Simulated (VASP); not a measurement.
# Si (Fd-3m) in VASP: a series of runs, part 2 of 2

VASP 6.6.1. Earlier steps stand in the parts before.

## 4. Dielectric tensor, r2SCAN (strain +1.0%)

The input, INCAR:

```
SYSTEM = Si
  PREC = Accurate
  ENCUT = 520
  EDIFF = 1E-8
  ISMEAR = 0
  SIGMA = 0.01
  LREAL = .False.
  LASPH = .True.
  NELM = 60
  ALGO = Normal
  ISIF = 2
  LWAVE = .False.
  LCHARG = .False.
  METAGGA = R2SCAN
  LMIXTAU = .True.
  LCALCEPS = .True.
```

The input, KPOINTS:

```
regular mesh
0
Gamma
  6 6 6
  0 0 0
```

The input, POSCAR:

```
Si
1.0
    0.0000000000      2.7493400846      2.7493400846
    2.7493400846      0.0000000000      2.7493400846
    2.7493400846      2.7493400846      0.0000000000
Si
2
Direct
    0.0000000000      0.0000000000      0.0000000000
    0.2500000000      0.2500000000      0.2500000000
```

Potentials or basis: VASP PAW PBE potentials, release 64 (Si).

Launch:

```sh
> cat potpaw_PBE.64/Si/POTCAR > POTCAR
> mpirun -np 1 vasp_std > vasp.out
```

OUTCAR:

```text
SYSTEM = Si
   PREC = Accurate
   ENCUT = 520
   EDIFF = 1E-8
   ISMEAR = 0
   LREAL = .False.
   LASPH = .True.
   NELM = 60
   ISIF = 2
   METAGGA = R2SCAN

 ion  position               nearest neighbor table
   1  0.000  0.000  0.000-   2 2.38   2 2.38   2 2.38   2 2.38
   2  0.250  0.250  0.250-   1 2.38   1 2.38   1 2.38   1 2.38

  LATTYP: Found a face centered cubic cell.
 ALAT       =     5.4986801692

  Lattice vectors:

 A1 = (   0.0000000000,   2.7493400846,   2.7493400846)
 A2 = (   2.7493400846,   0.0000000000,   2.7493400846)
[... 482 lines left out ...]
    3    -0.00000     0.00000    -0.00000

  FORCE on cell =-STRESS in cart. coord.  units (eV):
  Direction    XX          YY          ZZ          XY          YZ          ZX
  --------------------------------------------------------------------------------------
  -------------------------------------------------------------------------------------
  Total       -0.7500120     -0.7500120     -0.7500120     -0.0000000      0.0000000     -0.0000000
  in kB      -28.9110206    -28.9110206    -28.9110206     -0.0000000      0.0000000     -0.0000000
  external PRESSURE =     -28.9110206 kB  Pullay stress =       0.0000000 kB

 VOLUME and BASIS-vectors are now :
 -----------------------------------------------------------------------------
  energy-cutoff  :      520.00
  volume of cell :       41.56
      direct lattice vectors                 reciprocal lattice vectors
     0.000000000  2.749340085  2.749340085    -0.181861823  0.181861823  0.181861823
     2.749340085  0.000000000  2.749340085     0.181861823 -0.181861823  0.181861823
     2.749340085  2.749340085  0.000000000     0.181861823  0.181861823 -0.181861823

 POSITION                                       TOTAL-FORCE (eV/Angst)
 -----------------------------------------------------------------------------------
      0.00000      0.00000      0.00000         0.000000      0.000000     -0.000000
      1.37467      1.37467      1.37467        -0.000000     -0.000000      0.000000
 -----------------------------------------------------------------------------------
    total drift:                               -0.000000     -0.000000     -0.000000

  FREE ENERGIE OF THE ION-ELECTRON SYSTEM (eV)
  ---------------------------------------------------
  free  energy   TOTEN  =       -17.5171261627 eV

  energy  without entropy=      -17.5171261627  energy(sigma->0) =      -17.51712616
```

stdout:

```text
POSCAR found type information on POSCAR Si
 POSCAR found :  1 types and       2 ions
 scaLAPACK will be used
 -----------------------------------------------------------------------------
|                                                                             |
|                                                                             |
[... 110 lines left out ...]
dp_tot=(  0.733E-04  0.239E-01  0.733E-04 )  diag[e(oo)]=(    ---   11.38363    ---   )
 p_tot=(  0.550E+01  0.552E+01  0.550E+01 )
dp_tot=(  0.734E-04  0.238E-01  0.734E-04 )  diag[e(oo)]=(    ---   11.37503    ---   )
 p_tot=(  0.550E+01  0.552E+01  0.550E+01 )
dp_tot=(  0.734E-04  0.238E-01  0.734E-04 )  diag[e(oo)]=(    ---   11.35350    ---   )
 p_tot=(  0.550E+01  0.552E+01  0.550E+01 )
dp_tot=(  0.734E-04  0.237E-01  0.734E-04 )  diag[e
```

It took 13 min on 1 thread of Intel Xeon Platinum 8488C (Sapphire Rapids), shared host; peak memory 0.23 GiB.

What came out:

* Band gap on the k mesh: 0.97 eV, indirect (least direct gap 2.74 eV)
* Electronic dielectric tensor (diagonal): 11.31
* Born charges (mean of the diagonal): Si +0.00 e

Levels at points of the mesh, in eV from the valence-band top:
| k point | band 2 | band 3 | band 4 | band 5 | band 6 | band 7 |
| --- | --- | --- | --- | --- | --- | --- |
| (0.00, 0.00, 0.00) | 0.00 | 0.00 | 0.00 | 2.74 | 2.74 | 2.74 |
| (0.50, 0.00, 0.00) | -7.09 | -1.24 | -1.24 | 1.74 | 3.60 | 3.60 |
| (0.50, 0.50, 0.00) | -8.03 | -2.91 | -2.91 | 0.99 | 0.99 | 10.54 |

Electronic dielectric tensor:
```
11.31  0.00  0.00
 0.00 11.31  0.00
 0.00  0.00 11.31
```

Born effective charge tensors (e):
atom 1, Si
```
0.00 0.00 0.00
0.00 0.00 0.00
0.00 0.00 0.00
```
atom 2, Si
```
0.00 0.00 0.00
0.00 0.00 0.00
0.00 0.00 0.00
```

Dipole moments of the cell (e·Å, modulo the quantum; the electronic one includes what the last applied field induces): ionic 5.499, 5.499, 5.499; electronic 0.000, 0.000, 0.024

Caveat: the cell differs from its parent crystal (strain +1.0%); the PAW data sets were made with another functional, which shifts forces and pressure a little.

## 5. Dielectric tensor, r2SCAN (strain +2.0%)

The input, INCAR:

```
ALGO = Normal ; EDIFF = 1E-8
ENCUT = 520 ; ISIF = 2
ISMEAR = 0 ; LASPH = T
LCALCEPS = T ; LCHARG = F
LMIXTAU = T ; LREAL = F
LWAVE = F ; METAGGA = R2SCAN
NELM = 60 ; PREC = Accurate
SIGMA = 0.01
```

The input, KPOINTS:

```
k-points
0
Gamma
  6 6 6
```

The input, POSCAR:

```
Si
1.0
    0.0000000000      2.7765612735      2.7765612735
    2.7765612735      0.0000000000      2.7765612735
    2.7765612735      2.7765612735      0.0000000000
Si
2
Direct
    0.0000000000      0.0000000000      0.0000000000
    0.2500000000      0.2500000000      0.2500000000
```

Potentials or basis: VASP PAW PBE potentials, release 64 (Si).

Launch:

```sh
> cat potpaw_PBE.64/Si/POTCAR > POTCAR
> mpirun -np 1 vasp_std > vasp.out
```

OUTCAR:

```text
EDIFF = 1E-8
   ENCUT = 520
   ISIF = 2
   ISMEAR = 0
   LASPH = T
   LREAL = F
   METAGGA = R2SCAN
   NELM = 60
   PREC = Accurate

 ion  position               nearest neighbor table
   1  0.000  0.000  0.000-   2 2.40   2 2.40   2 2.40   2 2.40
   2  0.250  0.250  0.250-   1 2.40   1 2.40   1 2.40   1 2.40

  LATTYP: Found a face centered cubic cell.
 ALAT       =     5.5531225470

  Lattice vectors:

 A1 = (   0.0000000000,   2.7765612735,   2.7765612735)
 A2 = (   2.7765612735,   0.0000000000,   2.7765612735)
[... 481 lines left out ...]
    2    -0.00000     0.00000     0.00000
    3    -0.00000    -0.00000    -0.00000

  FORCE on cell =-STRESS in cart. coord.  units (eV):
  Direction    XX          YY          ZZ          XY          YZ          ZX
  --------------------------------------------------------------------------------------
  -------------------------------------------------------------------------------------
  Total       -1.4031261     -1.4031261     -1.4031261      0.0000000      0.0000000      0.0000000
  in kB      -52.5116294    -52.5116294    -52.5116294      0.0000000      0.0000000      0.0000000
  external PRESSURE =     -52.5116294 kB  Pullay stress =       0.0000000 kB

 VOLUME and BASIS-vectors are now :
 -----------------------------------------------------------------------------
  energy-cutoff  :      520.00
  volume of cell :       42.81
      direct lattice vectors                 reciprocal lattice vectors
     0.000000000  2.776561274  2.776561274    -0.180078864  0.180078864  0.180078864
     2.776561274  0.000000000  2.776561274     0.180078864 -0.180078864  0.180078864
     2.776561274  2.776561274  0.000000000     0.180078864  0.180078864 -0.180078864

 POSITION                                       TOTAL-FORCE (eV/Angst)
 -----------------------------------------------------------------------------------
      0.00000      0.00000      0.00000         0.000000      0.000000      0.000000
      1.38828      1.38828      1.38828        -0.000000     -0.000000     -0.000000
 -----------------------------------------------------------------------------------
    total drift:                               -0.000000     -0.000000     -0.000000

  FREE ENERGIE OF THE ION-ELECTRON SYSTEM (eV)
  ---------------------------------------------------
  free  energy   TOTEN  =       -17.4852094981 eV

  energy  without entropy=      -17.4852094981  energy(sigma->0) =      -17.48520950
```

OSZICAR:

```text
N       E                     dE             d eps       ncg     rms          rms(c)
DAV:   1     0.417769163901E-01    0.41777E-01   -0.33113E+03   256   0.773E+02
DAV:   2    -0.183969167629E+02   -0.18439E+02   -0.17547E+02   392   0.838E+01
[... 13 lines left out ...]
DMP:  10    -0.174852092852E+02   -0.23111E-06   -0.14366E-06   544   0.199E-06   0.308E-06
DMP:  11    -0.174852093832E+02   -0.98000E-07   -0.74972E-07   544   0.121E-06   0.128E-06
DMP:  12    -0.174852094374E+02   -0.54185E-07   -0.45470E-07   544   0.709E-07   0.823E-07
DMP:  13    -0.174852094708E+02   -0.33390E-07   -0.25116E-07   544   0.353E-07   0.528E-07
DMP:  14    -0.174852094888E+02   -0.18069E-07   -0.12917E-07   544   0.179E-07   0.278E-07
DMP:  15    -0.174852094981E+02   -0.92705E-08   -0.69432E-08   544   0.977E-08   0.146E-07
   1 F= -.17485209E+02 E0= -.17485209E+02  d E =-.311021E-30
```

stdout:

```text
POSCAR found type information on POSCAR Si
 POSCAR found :  1 types and       2 ions
 scaLAPACK will be used
 -----------------------------------------------------------------------------
|                                                                             |
|                                                                             |
[... 110 lines left out ...]
dp_tot=(  0.774E-04  0.248E-01  0.774E-04 )  diag[e(oo)]=(    ---   11.49602    ---   )
 p_tot=(  0.555E+01  0.558E+01  0.555E+01 )
dp_tot=(  0.775E-04  0.248E-01  0.775E-04 )  diag[e(oo)]=(    ---   11.49209    ---   )
 p_tot=(  0.555E+01  0.558E+01  0.555E+01 )
dp_tot=(  0.775E-04  0.248E-01  0.775E-04 )  diag[e(oo)]=(    ---   11.47401    ---   )
 p_tot=(  0.555E+01  0.558E+01  0.555E+01 )
dp_tot=(  0.775E-04  0.247E-01  0.775E-04 )  diag[e
```

Wall time 13 min (1 thread of Intel Xeon Platinum 8488C (Sapphire Rapids), shared host); peak memory 0.25 GiB.

What came out:

```yaml
Band_gap_on_the_k_mesh: 1.01 eV, indirect (least direct gap 2.72 eV)
Electronic_dielectric_tensor_diagonal: 11.44
Born_charges_mean_of_the_diagonal: Si +0.00 e
```

Levels at points of the mesh, in eV from the valence-band top:
```tsv
k point	band 2	band 3	band 4	band 5	band 6	band 7
(0.00, 0.00, 0.00)	0.00	0.00	0.00	2.72	2.72	2.72
(0.50, 0.00, 0.00)	-6.96	-1.21	-1.21	1.63	3.61	3.61
(0.50, 0.50, 0.00)	-7.94	-2.83	-2.83	1.04	1.04	10.28
```

Electronic dielectric tensor:
```
11.44  0.00  0.00
 0.00 11.44  0.00
 0.00  0.00 11.44
```

Born effective charge tensors (e):
atom 1, Si
```
0.00 0.00 0.00
0.00 0.00 0.00
0.00 0.00 0.00
```
atom 2, Si
```
0.00 0.00 0.00
0.00 0.00 0.00
0.00 0.00 0.00
```

Dipole moments of the cell (e·Å, modulo the quantum; the electronic one includes what the last applied field induces): ionic 5.553, 5.553, 5.553; electronic 0.000, 0.000, 0.025

Caveat: the cell differs from its parent crystal (strain +2.0%); the PAW data sets were made with another functional, which shifts forces and pressure a little. A k mesh can miss the band edges.

## 6. Overview

| cell | gap on the mesh (eV) |
| --- | --- |
| a = 3.773 Å, angles 60.0°, 2 atoms | 0.81 |
| a = 3.811 Å, angles 60.0°, 2 atoms | 0.87 |
| a = 3.888 Å, angles 60.0°, 2 atoms | 0.97 |
| a = 3.927 Å, angles 60.0°, 2 atoms | 1.01 |

Alike in all rows: task dielectric tensor; level r2SCAN; potentials or basis VASP PAW PBE potentials, release 64 (Si); no spin polarisation; k mesh 6 × 6 × 6; cutoff (eV) 520; smearing gaussian 0.01 eV.

Caveats: the PAW data sets were made with another functional, which shifts forces and pressure a little.

Total energies depend on the potentials used, so only differences within one code and one set of settings carry meaning.

Refining the calculation:

The output of some of the VASP runs behind these results holds a warning:

```
One or more components of EFIELD_PEAD are too large for comfort. In
all probability, you are too near to the onset of Zener tunneling.
Possible SOLUTIONS:
) Choose a smaller electric field.
) Use a less dense grid of k-points.
```

The finite field is too strong for this gap and k mesh. Near the onset of Zener tunnelling the polarised state is no longer stable, and the response needn't be linear. A weaker field also needs a tight EDIFF, as the signal shrinks with it.

Each run in the table below was done again with the change shown and all else as before. The warning no longer appears. No other runs are compared here.

| run | change | quantity | first run | second run |
| --- | --- | --- | --- | --- |
| Si, r2SCAN, 6×6×6 mesh, input cell of 20.78 Å³ per atom | EFIELD_PEAD default → 0.002 0.002 0.002 | electronic dielectric constant, mean of the diagonal | 11.31 | 11.36 |
| Si, r2SCAN, 6×6×6 mesh, input cell of 21.41 Å³ per atom | EFIELD_PEAD default → 0.002 0.002 0.002 | electronic dielectric constant, mean of the diagonal | 11.44 | 11.46 |

The values in the table hardly move, which could only be known by checking.

All runs used VASP 6.6.1, the later ones in a build with local bug fixes. The second runs took 284 s to 13 min each on one core of an Intel Xeon, on a shared host.
